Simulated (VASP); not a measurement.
## TePb: input slips in a phonon run and what they do

Some phonon runs on TePb get a fault in the input on purpose. Which of them show, and how? The starting structure is a measured crystal structure from the Crystallography Open Database.

Method: Kohn-Sham DFT with plane waves and PAW; LDA, in VASP 6.6.1.

## 1. Starting point

Symmetry: Fm-3m, No. 225, cubic system. The conventional cell has a = 6.462 Å, b = 6.462 Å, c = 6.462 Å, α = 90.00°, β = 90.00°, γ = 90.00°. Nearest to Pb lie 6 Te at 3.23 Å. Te has 6 Pb at 3.23 Å nearest. Farther neighbours and most contacts between anions are not listed.

## 2. Reference modes

The cell comes from a relaxation at this level, not shown (65.09 Å³).

Input file INCAR:

```
SYSTEM = TePb
PREC = Accurate
ENCUT = 450
EDIFF = 1E-08
NELM = 100
ISMEAR = 0
SIGMA = 0.03
LREAL = .FALSE.
ALGO = Normal
GGA = CA
NBANDS = 16
LORBIT = 11
LWAVE = .FALSE.
LCHARG = .FALSE.
KPAR = 4
IBRION = 8
LEPSILON = .TRUE.
ISIF = 2
```

Input file POSCAR:

```
TePb
1.0
    0.0000000000      3.1926883479      3.1926883479
    3.1926883479      0.0000000000      3.1926883479
    3.1926883479      3.1926883479      0.0000000000
Pb Te
1 1
Direct
    0.0000000000      0.0000000000      0.0000000000
    0.5000000000      0.5000000000      0.5000000000
```

Input file KPOINTS:

```
Automatic mesh
0
Gamma
8 8 8
0 0 0
```

The projector-augmented-wave data sets are Pb_d and Te (LDA family, release 64).

Launch:

```sh
$ mpirun -np 4 vasp_std
```

What it wrote:

```text
[banner, memory and clock lines left out]
running    4 mpi-ranks, on    1 nodes
 distrk:  each k-point on    1 cores,    4 groups
 distr:  one band on    1 cores,    1 groups

 POSCAR found type information on POSCAR PbTe
 POSCAR found :  2 types and       2 ions
 LDA part: xc-table for (Slater(with rela. corr.)+CA(PZ))
 , standard interpolation
 POSCAR, INCAR and KPOINTS ok, starting setup
 FFT: planning ... GRIDC
 FFT: planning ... GRID_SOFT
 FFT: planning ... GRID
 WAVECAR not read
 entering main loop
       N       E                     dE             d eps       ncg     rms          rms(c)
DAV:   1     0.141864185654E+03    0.14186E+03   -0.85944E+03   928   0.110E+03
DAV:   2     0.625449623863E+00   -0.14124E+03   -0.13734E+03   976   0.297E+02
DAV:   3    -0.864975071098E+01   -0.92752E+01   -0.91979E+01  1224   0.824E+01
DAV:   4    -0.888398917937E+01   -0.23424E+00   -0.23420E+00  1192   0.154E+01
DAV:   5    -0.889106666774E+01   -0.70775E-02   -0.70773E-02  1320   0.220E+00    0.365E+00
DAV:   6    -0.878336724570E+01    0.10770E+00   -0.23958E-01  1336   0.376E+00    0.229E+00
DAV:   7    -0.877580062411E+01    0.75666E-02   -0.65974E-02  1232   0.137E+00    0.905E-01
DAV:   8    -0.877515174100E+01    0.64888E-03   -0.75306E-03  1168   0.866E-01    0.110E-01
DAV:   9    -0.877509026656E+01    0.61474E-04   -0.86718E-04  1424   0.286E-01    0.319E-02
DAV:  10    -0.877508618911E+01    0.40774E-05   -0.60465E-05  1192   0.624E-02    0.225E-02
DAV:  11    -0.877508739796E+01   -0.12089E-05   -0.10331E-05  1288   0.187E-02    0.740E-03
DAV:  12    -0.877508744388E+01   -0.45923E-07   -0.56038E-07  1192   0.903E-03    0.525E-03
DAV:  13    -0.877508742667E+01    0.17217E-07   -0.23933E-08  1088   0.141E-03    0.244E-03
DAV:  14    -0.877508741800E+01    0.86650E-08   -0.51085E-08  1208   0.195E-03
   1 F= -.87750874E+01 E0= -.87750874E+01  d E =-.907126E-16
 Linear response reoptimize wavefunctions to high precision
DAV:   1    -0.877508741835E+01   -0.34720E-09   -0.38770E-09  1064   0.346E-04
DAV:   2    -0.877508741837E+01   -0.17053E-10   -0.87951E-11   640   0.706E-05
 Linear response G [H, r] |phi>, progress :
  Direction:   1
       N       E                     dE             d eps       ncg     rms
RMM:   1    -0.841680084024E+02   -0.84168E+02    0.27871E+02  1357   0.121E+02
RMM:   2    -0.818268642879E+02    0.23411E+01   -0.14324E+01  1667   0.249E+01
RMM:   3    -0.823198484052E+02   -0.49298E+00   -0.16351E+00  1733   0.886E+00
RMM:   4    -0.823576423148E+02   -0.37794E-01   -0.32581E-01  1688   0.355E+00
RMM:   5    -0.823669994556E+02   -0.93571E-02   -0.47677E-02  1696   0.119E+00
RMM:   6    -0.823678543109E+02   -0.85486E-03   -0.64976E-03  1733   0.480E-01
RMM:   7    -0.823678271219E+02    0.27189E-04   -0.97467E-04  1729   0.175E-01
RMM:   8    -0.823678375007E+02   -0.10379E-04   -0.20637E-04  1805   0.844E-02
RMM:   9    -0.823678390936E+02   -0.15928E-05   -0.61994E-05  1785   0.302E-02
RMM:  10    -0.823678386038E+02    0.48973E-06   -0.13133E-05  1774   0.145E-02
RMM:  11    -0.823678390773E+02   -0.47351E-06   -0.74405E-05  1668   0.706E-03
RMM:  12    -0.823678384674E+02    0.60998E-06   -0.93659E-06  1609   0.486E-03
RMM:  13    -0.823678392099E+02   -0.74251E-06   -0.32222E-07  1514   0.337E-03
RMM:  14    -0.823678386234E+02    0.58648E-06   -0.35311E-05  1479   0.293E-03
RMM:  15    -0.823678390208E+02   -0.39737E-06    0.29713E-05  1409   0.271E-03
RMM:  16    -0.823678387809E+02    0.23985E-06    0.53864E-05  1326   0.259E-03
RMM:  17    -0.823678391112E+02   -0.33026E-06    0.10941E-05  1319   0.253E-03
RMM:  18    -0.823678387189E+02    0.39223E-06   -0.39918E-05  1277   0.253E-03
 Linear response G [H, r] |phi>, progress :
  Direction:   2
       N       E                     dE             d eps       ncg     rms
RMM:   1    -0.883226755174E+02   -0.88323E+02    0.17609E+02  1368   0.120E+02
RMM:   2    -0.101436306382E+03   -0.13114E+02   -0.14175E+01  1654   0.242E+01
RMM:   3    -0.101894929459E+03   -0.45862E+00   -0.13207E+00  1725   0.837E+00
RMM:   4    -0.101939723572E+03   -0.44794E-01   -0.25095E-01  1669   0.337E+00
RMM:   5    -0.101950212303E+03   -0.10489E-01   -0.41825E-02  1678   0.122E+00
RMM:   6    -0.101950209805E+03    0.24982E-05   -0.79682E-03  1717   0.545E-01
RMM:   7    -0.101950206479E+03    0.33262E-05   -0.13151E-03  1733   0.214E-01
RMM:   8    -0.101950227318E+03   -0.20839E-04   -0.24609E-04  1802   0.869E-02
RMM:   9    -0.101950224503E+03    0.28149E-05   -0.43735E-05  1796   0.312E-02
RMM:  10    -0.101950224349E+03    0.15433E-06    0.11183E-05  1771   0.152E-02
RMM:  11    -0.101950224325E+03    0.23899E-07    0.32608E-05  1654   0.661E-03
RMM:  12    -0.101950224169E+03    0.15661E-06    0.87888E-05  1606   0.378E-03
RMM:  13    -0.101950224424E+03   -0.25537E-06   -0.10198E-05  1509   0.250E-03
RMM:  14    -0.101950224276E+03    0.14828E-06    0.10328E-04  1430   0.182E-03
RMM:  15    -0.101950224246E+03    0.29890E-07    0.63216E-05  1373   0.154E-03
RMM:  16    -0.101950222804E+03    0.14415E-05   -0.19096E-04  1306   0.144E-03
RMM:  17    -0.101950224543E+03   -0.17388E-05   -0.79725E-05  1265   0.139E-03
RMM:  18    -0.101950224159E+03    0.38372E-06   -0.66351E-05  1226   0.136E-03
RMM:  19    -0.101950224057E+03    0.10237E-06   -0.52415E-05  1212   0.136E-03
 Linear response G [H, r] |phi>, progress :
[...]
Linear response to external field, progress :
  Direction:   2
       N       E                     dE             d eps       ncg     rms          rms(c)
RMM:   1    -0.572162518578E+01   -0.57216E+01   -0.39305E+01  3197   0.558E+00
RMM:   2    -0.637127573522E+01   -0.64965E+00   -0.11125E-01  3313   0.183E+00    0.365E+00
RMM:   3    -0.625809330563E+01    0.11318E+00   -0.11644E-01  3019   0.239E+00    0.203E+00
RMM:   4    -0.638034061184E+01   -0.12225E+00   -0.14251E-01  3303   0.235E+00    0.285E-01
RMM:   5    -0.641447010340E+01   -0.34129E-01   -0.12136E-02  3443   0.801E-01    0.699E-02
RMM:   6    -0.642136191044E+01   -0.68918E-02   -0.13306E-03  3441   0.269E-01    0.356E-02
RMM:   7    -0.642365423084E+01   -0.22923E-02   -0.31132E-04  3408   0.115E-01    0.173E-02
RMM:   8    -0.642385807530E+01   -0.20384E-03   -0.44821E-05  3449   0.463E-02    0.131E-02
RMM:   9    -0.642389596689E+01   -0.37892E-04   -0.67525E-06  3394   0.215E-02    0.669E-03
RMM:  10    -0.642391424379E+01   -0.18277E-04    0.55101E-07  3426   0.101E-02    0.885E-04
RMM:  11    -0.642389941951E+01    0.14824E-04    0.85765E-06  3666   0.355E-03    0.197E-04
RMM:  12    -0.642390219813E+01   -0.27786E-05   -0.22045E-06  3529   0.132E-03    0.113E-04
RMM:  13    -0.642390087003E+01    0.13281E-05    0.53692E-07  3050   0.533E-04    0.578E-05
RMM:  14    -0.642390327146E+01   -0.24014E-05   -0.54685E-07  2661   0.244E-04    0.239E-05
RMM:  15    -0.642390352584E+01   -0.25438E-06   -0.10670E-06  1657   0.114E-04    0.107E-05
RMM:  16    -0.642390381871E+01   -0.29287E-06   -0.42531E-08  1469   0.730E-05    0.148E-05
RMM:  17    -0.642390378411E+01    0.34600E-07   -0.19813E-07  1065   0.500E-05    0.153E-06
 change of polarisation eV/A/(eV/A) component  2 :     2.288    12.324    -0.501
 dielectric tensor                  component  2 :     6.360    35.262    -1.393
 Linear response to external field, progress :
  Direction:   3
       N       E                     dE             d eps       ncg     rms          rms(c)
RMM:   1    -0.572163578611E+01   -0.57216E+01   -0.39305E+01  3196   0.558E+00
RMM:   2    -0.637128759487E+01   -0.64965E+00   -0.11123E-01  3317   0.183E+00    0.365E+00
RMM:   3    -0.625810170164E+01    0.11319E+00   -0.11644E-01  3018   0.239E+00    0.203E+00
RMM:   4    -0.638036537234E+01   -0.12226E+00   -0.14256E-01  3301   0.235E+00    0.285E-01
RMM:   5    -0.641446957424E+01   -0.34104E-01   -0.12113E-02  3439   0.800E-01    0.699E-02
RMM:   6    -0.642137662552E+01   -0.69071E-02   -0.13186E-03  3435   0.268E-01    0.356E-02
RMM:   7    -0.642366456448E+01   -0.22879E-02   -0.30767E-04  3415   0.115E-01    0.177E-02
RMM:   8    -0.642386586708E+01   -0.20130E-03   -0.41051E-05  3443   0.450E-02    0.126E-02
RMM:   9    -0.642392119697E+01   -0.55330E-04   -0.76544E-06  3375   0.224E-02    0.539E-03
RMM:  10    -0.642392190368E+01   -0.70670E-06   -0.91984E-07  3392   0.116E-02    0.210E-03
RMM:  11    -0.642391360686E+01    0.82968E-05    0.20422E-06  3658   0.392E-03    0.141E-04
RMM:  12    -0.642391608845E+01   -0.24816E-05    0.32332E-06  3554   0.147E-03    0.176E-04
RMM:  13    -0.642391382486E+01    0.22636E-05    0.99062E-07  3163   0.576E-04    0.662E-05
RMM:  14    -0.642391573894E+01   -0.19141E-05    0.60615E-07  2694   0.257E-04    0.127E-05
RMM:  15    -0.642391587895E+01   -0.14001E-06   -0.10403E-06  1856   0.132E-04    0.194E-05
RMM:  16    -0.642391599982E+01   -0.12087E-06   -0.38508E-07  1365   0.711E-05    0.544E-06
 change of polarisation eV/A/(eV/A) component  3 :    -0.124     0.636    12.324
 dielectric tensor                  component  3 :    -0.346     1.769    35.262
 Linear response DOF=           2
 Linear response progress:
  Degree of freedom:   1/  2
       N       E                     dE             d eps       ncg     rms          rms(c)
RMM:   1    -0.335621638667E+00   -0.33562E+00   -0.22320E-01  2622   0.504E+00
RMM:   2    -0.337349259638E+00   -0.17276E-02   -0.68711E-03  2983   0.767E-01    0.632E-02
RMM:   3    -0.337204194075E+00    0.14507E-03   -0.75676E-04  3294   0.223E-01    0.356E-02
RMM:   4    -0.336942356697E+00    0.26184E-03   -0.69241E-05  3205   0.759E-02    0.407E-03
RMM:   5    -0.336936404760E+00    0.59519E-05   -0.99729E-06  3310   0.243E-02    0.159E-03
RMM:   6    -0.336941492023E+00   -0.50873E-05   -0.17550E-06  3339   0.967E-03    0.732E-04
RMM:   7    -0.336939964362E+00    0.15277E-05   -0.19654E-07  3327   0.306E-03    0.394E-04
RMM:   8    -0.336940544497E+00   -0.58013E-06   -0.50569E-08  3365   0.130E-03    0.279E-05
RMM:   9    -0.336940542216E+00    0.22806E-08   -0.12078E-08  3442   0.523E-04    0.395E-05
 first order change of Fermi-energy  -0.12073E-01
 force on displaced ion       1 direction 1 :  -0.567   0.000   0.000
 Born effective charge ion    1 direction 1 :   5.873   0.000   0.000
 Linear response progress:
  Degree of freedom:   2/  2
       N       E                     dE             d eps       ncg     rms          rms(c)
RMM:   1    -0.508902905218E-01   -0.50890E-01    0.41738E-02  3935   0.927E-01
RMM:   2    -0.491458060101E-01    0.17445E-02   -0.93596E-04  3350   0.312E-01    0.547E-02
RMM:   3    -0.495903644216E-01   -0.44456E-03   -0.83558E-04  3610   0.140E-01    0.516E-02
RMM:   4    -0.497352264388E-01   -0.14486E-03   -0.43189E-05  3401   0.433E-02    0.262E-02
RMM:   5    -0.498620599203E-01   -0.12683E-03   -0.12106E-05  3458   0.233E-02    0.362E-03
RMM:   6    -0.498614434280E-01    0.61649E-06   -0.78985E-07  3516   0.737E-03    0.144E-03
RMM:   7    -0.498589040656E-01    0.25394E-05   -0.14210E-07  3393   0.253E-03    0.434E-04
RMM:   8    -0.498592892926E-01   -0.38523E-06   -0.17872E-08  3515   0.890E-04    0.381E-04
RMM:   9    -0.498593516041E-01   -0.62312E-07   -0.26102E-09  3660   0.351E-04    0.315E-04
RMM:  10    -0.498588735310E-01    0.47807E-06   -0.16939E-09  3509   0.136E-04    0.125E-04
RMM:  11    -0.498590233605E-01   -0.14983E-06   -0.44017E-09  3467   0.576E-05    0.357E-05
RMM:  12    -0.498590404722E-01   -0.17112E-07   -0.29548E-09  3751   0.255E-05    0.698E-06
RMM:  13    -0.498590574899E-01   -0.17018E-07    0.30654E-09  3381   0.126E-05    0.333E-06
RMM:  14    -0.498590559026E-01    0.15873E-08    0.10495E-09  2166   0.794E-06    0.330E-07
 first order change of Fermi-energy   0.12113E-01
 force on displaced ion       2 direction 1 :  -0.556   0.000   0.000
 Born effective charge ion    2 direction 1 :  -5.945   0.000   0.000
 Born effective charges drift removed
 Linear response finished
```

It took 54 s on 4 MPI ranks of Intel Xeon 6975P-C (Granite Rapids), shared host; peak memory 1.2 GiB.

The logs omit lines about the potential files and the build; timing stands in the text.

OUTCAR, selected parts (step 2):

```text
ion  position               nearest neighbor table
   1  0.000  0.000  0.000-   2 3.19   2 3.19   2 3.19   2 3.19   2 3.19   2 3.19
   2  0.500  0.500  0.500-   1 3.19   1 3.19   1 3.19   1 3.19   1 3.19   1 3.19

  LATTYP: Found a face centered cubic cell.
 ALAT       =     6.3853766958

 Subroutine GETGRP returns: Found 48 space group operations
 (whereof 48 operations were pure point group operations)

The static configuration has the point symmetry O_h .

 Found     29 irreducible k-points:

   k-points           NKPTS =     29   k-points in BZ     NKDIM =     29   number of bands    NBANDS=     16

   dimension x,y,z NGX =    32 NGY =   32 NGZ =   32
   dimension x,y,z NGXF=    64 NGYF=   64 NGZF=   64

   ENCUT  =  450.0 eV  33.07 Ry    5.75 a.u.   7.81  7.81  7.81*2*pi/ulx,y,z

   NELECT =      20.0000    total number of electrons

 k-points in reciprocal lattice and weights: Automatic mesh
   0.00000000  0.00000000  0.00000000       0.002
   0.12500000  0.00000000  0.00000000       0.016
   0.25000000  0.00000000  0.00000000       0.016
   0.37500000  0.00000000  0.00000000       0.016
   0.50000000  0.00000000  0.00000000       0.008
   0.12500000  0.12500000  0.00000000       0.012
   0.25000000  0.12500000  0.00000000       0.047
   0.37500000  0.12500000  0.00000000       0.047
   0.50000000  0.12500000  0.00000000       0.047
[...]
-0.37500000  0.50000000  0.12500000       0.023
  -0.25000000  0.50000000  0.25000000       0.012

 average (electrostatic) potential at core
       1 -91.3263       2 -88.8124

  Total        0.0015012      0.0015012      0.0015012     -0.0000000     -0.0000000      0.0000000
  in kB        0.0369526      0.0369526      0.0369526     -0.0000000     -0.0000000      0.0000000
  external PRESSURE =       0.0369526 kB  Pullay stress =       0.0000000 kB

  energy-cutoff  :      450.00
  volume of cell :       65.09
      direct lattice vectors                 reciprocal lattice vectors
     0.000000000  3.192688348  3.192688348    -0.156607832  0.156607832  0.156607832
     3.192688348  0.000000000  3.192688348     0.156607832 -0.156607832  0.156607832
     3.192688348  3.192688348  0.000000000     0.156607832  0.156607832 -0.156607832

 POSITION                                       TOTAL-FORCE (eV/Angst)
 -----------------------------------------------------------------------------------
      0.00000      0.00000      0.00000        -0.000000     -0.000000     -0.000000
      3.19269      3.19269      3.19269         0.000000      0.000000      0.000000
 -----------------------------------------------------------------------------------
    total drift:                                0.000000     -0.000000     -0.000000

 MACROSCOPIC STATIC DIELECTRIC TENSOR (including local field effects in DFT)
 ------------------------------------------------------
          35.261810    -0.000000    -0.000000
           0.000000    35.261810     0.000000
           0.000000    -0.000000    35.261810
 ------------------------------------------------------

 PIEZOELECTRIC TENSOR (including local field effects)  for field in x, y, z        (C/m^2)
          XX          YY          ZZ          XY          YZ          ZX
  --------------------------------------------------------------------------------
  x     0.00000     0.00000     0.00000     0.00000     0.00000     0.00000
  y     0.00000     0.00000     0.00000     0.00000     0.00000     0.00000
  z     0.00000     0.00000     0.00000     0.00000     0.00000     0.00000

 BORN EFFECTIVE CHARGES (including local field effects) (in |e|, cummulative output)
 ---------------------------------------------------------------------------------
 ion    1
    1     5.90889     0.00000     0.00000
    2     0.00000     5.90889     0.00000
    3     0.00000     0.00000     5.90889
 ion    2
    1    -5.90889     0.00000     0.00000
    2     0.00000    -5.90889     0.00000
    3     0.00000     0.00000    -5.90889

 Eigenvectors and eigenvalues of the dynamical matrix
 ----------------------------------------------------

   1 f  =    1.316621 THz     8.272574 2PiTHz   43.917750 cm-1     5.445105 meV
             X         Y         Z           dx          dy          dz
      0.000000  0.000000  0.000000     0.000000    0.000000   -0.621074
      3.192688  3.192688  3.192688     0.000000    0.000000    0.783752

   2 f  =    1.316621 THz     8.272574 2PiTHz   43.917750 cm-1     5.445105 meV
             X         Y         Z           dx          dy          dz
      0.000000  0.000000  0.000000    -0.621074   -0.000000   -0.000000
      3.192688  3.192688  3.192688     0.783752   -0.000000   -0.000000

   3 f  =    1.316621 THz     8.272574 2PiTHz   43.917750 cm-1     5.445105 meV
             X         Y         Z           dx          dy          dz
      0.000000  0.000000  0.000000     0.000000    0.621074    0.000000
      3.192688  3.192688  3.192688    -0.000000   -0.783752    0.000000

   4 f/i=    0.006241 THz     0.039212 2PiTHz    0.208170 cm-1     0.025810 meV
             X         Y         Z           dx          dy          dz
      0.000000  0.000000  0.000000     0.779800   -0.069698    0.036350
      3.192688  3.192688  3.192688     0.617942   -0.055231    0.028805

   5 f/i=    0.006241 THz     0.039212 2PiTHz    0.208170 cm-1     0.025810 meV
             X         Y         Z           dx          dy          dz
      0.000000  0.000000  0.000000     0.078286    0.721332   -0.296343
      3.192688  3.192688  3.192688     0.062037    0.571609   -0.234833

   6 f/i=    0.006241 THz     0.039212 2PiTHz    0.208170 cm-1     0.025810 meV
             X         Y         Z           dx          dy          dz
      0.000000  0.000000  0.000000     0.007102   -0.298480   -0.724656
      3.192688  3.192688  3.192688     0.005628   -0.236526   -0.574244

 MACROSCOPIC STATIC DIELECTRIC TENSOR IONIC CONTRIBUTION
 ------------------------------------------------------
         172.896485     0.000000     0.000000
           0.000000   172.896485     0.000000
           0.000000     0.000000   172.896485
 ------------------------------------------------------

 ELASTIC MODULI CONTR FROM IONIC RELAXATION (kBar)
 Direction    XX          YY          ZZ          XY          YZ          ZX
 --------------------------------------------------------------------------------
 XX           0.0000      0.0000      0.0000      0.0000      0.0000      0.0000
 YY           0.0000      0.0000      0.0000      0.0000      0.0000      0.0000
 ZZ           0.0000      0.0000      0.0000      0.0000      0.0000      0.0000
 XY           0.0000      0.0000      0.0000      0.0000      0.0000      0.0000
 YZ           0.0000      0.0000      0.0000      0.0000      0.0000      0.0000
 ZX           0.0000      0.0000      0.0000      0.0000      0.0000      0.0000
 --------------------------------------------------------------------------------

 PIEZOELECTRIC TENSOR IONIC CONTR  for field in x, y, z        (C/m^2)
          XX          YY          ZZ          XY          YZ          ZX
  --------------------------------------------------------------------------------
  x     0.00000     0.00000     0.00000     0.00000     0.00000     0.00000
  y     0.00000     0.00000     0.00000     0.00000     0.00000     0.00000
  z     0.00000     0.00000     0.00000     0.00000     0.00000     0.00000
```

Energies printed during the response cycles are not total energies of the cell.

Reference: the zone-centre mode is T1u 43.9 cm⁻¹.

## Correction: too coarse a k mesh for the dielectric tensor

The dielectric tensor of the phonon run in step 2 comes from a 8×8×8 mesh. It converges far more slowly with the k mesh than the energy does, because the transitions with the least energy weigh most and often lie in a small part of the zone. VASP doesn't warn of that, so only denser meshes can show it.

The rerun has a denser mesh (without the modes, to save time). Changes to INCAR:

```diff
-KPAR = 4
+KPAR = 8
-IBRION = 8
```

KPOINTS:

```
Automatic mesh
0
Gamma
16 16 16
0 0 0
```

KPAR shares the k points among the ranks. The runs side by side:

| run | k mesh | ε∞ xx | Born charge xx of the first Pb (e) | Born charge xx of the first Te (e) | wall time |
| --- | --- | --- | --- | --- | --- |
| first run | 8×8×8 | 35.262 | 5.909 | -5.909 | 54 s |
| the same again | 8×8×8 | 35.262 | 5.909 | -5.909 | 86 s |
| test | 12×12×12 | 33.258 | 6.014 | -6.014 | 2.6 min |
| rerun | 16×16×16 | 33.132 | 6.053 | -6.053 | 5.3 min |

The last two rows agree within 0.127 in ε∞ and 0.040 e, so these results are converged in this setting to about that. The first run was on 4 MPI ranks of Intel Xeon 6975P-C (Granite Rapids), shared host. The new runs used another build of VASP 6.6.1, on 8 MPI ranks of AMD EPYC (Zen 3) in a virtual machine, shared host.

ε∞ xx goes from 35.262 to 33.132 (-6.0 %), the Born charge xx of the first Pb goes from 5.909 to 6.053 e (+2.4 %) and the Born charge xx of the first Te goes from -5.909 to -6.053 e (+2.4 %). The new values replace the first ones. The other numbers above are still those of the first settings.

(Continued in part 2 of 2.)

[Lines on the potential files, build, host, timing and source positions are cut from VASP's logs without a mark.]

[Logs are printed without paths, hosts, clocks, repeated set-up lines and the standing remarks that a program may print on its own settings, such as how far it seeks lower states.]

[Hosts, paths, dates, database ids (printed as entryN), source tags and the programs' standing remarks are cut or masked in the printed files.]
